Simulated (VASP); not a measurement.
MgO:

```
CELL_PARAMETERS angstrom
2.96561 0.00000 0.00000
1.48280 2.56829 0.00000
1.48280 0.85610 2.42141
ATOMIC_POSITIONS crystal
Mg 0.00000 0.00000 0.00000
O 0.50000 0.50000 0.50000
```

Base run:

```yaml
Program: VASP 6.6.1
Functional: BLYP
Dispersion: D3(BJ)
Potentials_or_basis: VASP PAW PBE potentials, release 64 (Mg_sv, O)
Cutoff: 600 eV
k_mesh: 11 × 11 × 11
Occupations: methfessel-paxton, width 0.01 eV
Spin: no spin polarisation
```

Its results: band gap on the k mesh 5.17 eV, direct; pressure -2.2 GPa.

**Question.** The run is repeated on the same cell with these changes: potentials or basis from VASP PAW PBE potentials, release 64 (Mg_sv, O) to VASP PAW PBE potentials, release 64 (Mg, O); cutoff from 600 eV to 520 eV; further incar settings from ALGO = Normal; EDIFF = 1e-06; NBANDS = 15 to ALGO = Normal; EDIFF = 1e-07; NBANDS = 11; valence electrons from 16 to 8. What comes out?

**Answer.** Band gap on the k mesh 5.14 eV, direct; pressure -2.8 GPa.

Caveats: the PAW data sets were made with another functional, which shifts forces and pressure a little; the cutoff is under 1.25 times the usual one of these potentials, so pressure, stress and relaxed cells hold a basis-set (Pulay) error (some runs).


Follow-up:

A setting needs another look in one of the VASP runs behind these results (MgO, BLYP+D3(BJ), 11×11×11 mesh, Mg_sv). ENCUT = 600 eV leaves little margin over the default cutoff (ENMAX) of the Mg_sv potential. An incomplete basis shows most in the stress, where it acts as a false pressure (Pulay stress), and so also in a relaxed cell. The usual choice for stresses is about 1.3 times the largest ENMAX.

The run was repeated with this line in the INCAR, and nothing else changed:

```
ENCUT = 650
```

|  | first run | second run |
| --- | --- | --- |
| pressure (GPa) | -2.18 | -2.47 |
| gap on the k mesh (eV) | 5.17 | 5.17 |

With the change the pressure falls by 0.29 GPa. As far as this setting goes, the second run's values are the better ones. The other settings and the input cell are as before, and weren't tested.

Both runs used VASP 6.6.1, the later one in a build with local bug fixes that don't change this comparison. The second took 20 s on one core of an Intel Xeon 6975P-C, on a shared host.

The runs were started with `mpirun -np 1 vasp_std > vasp.out`.
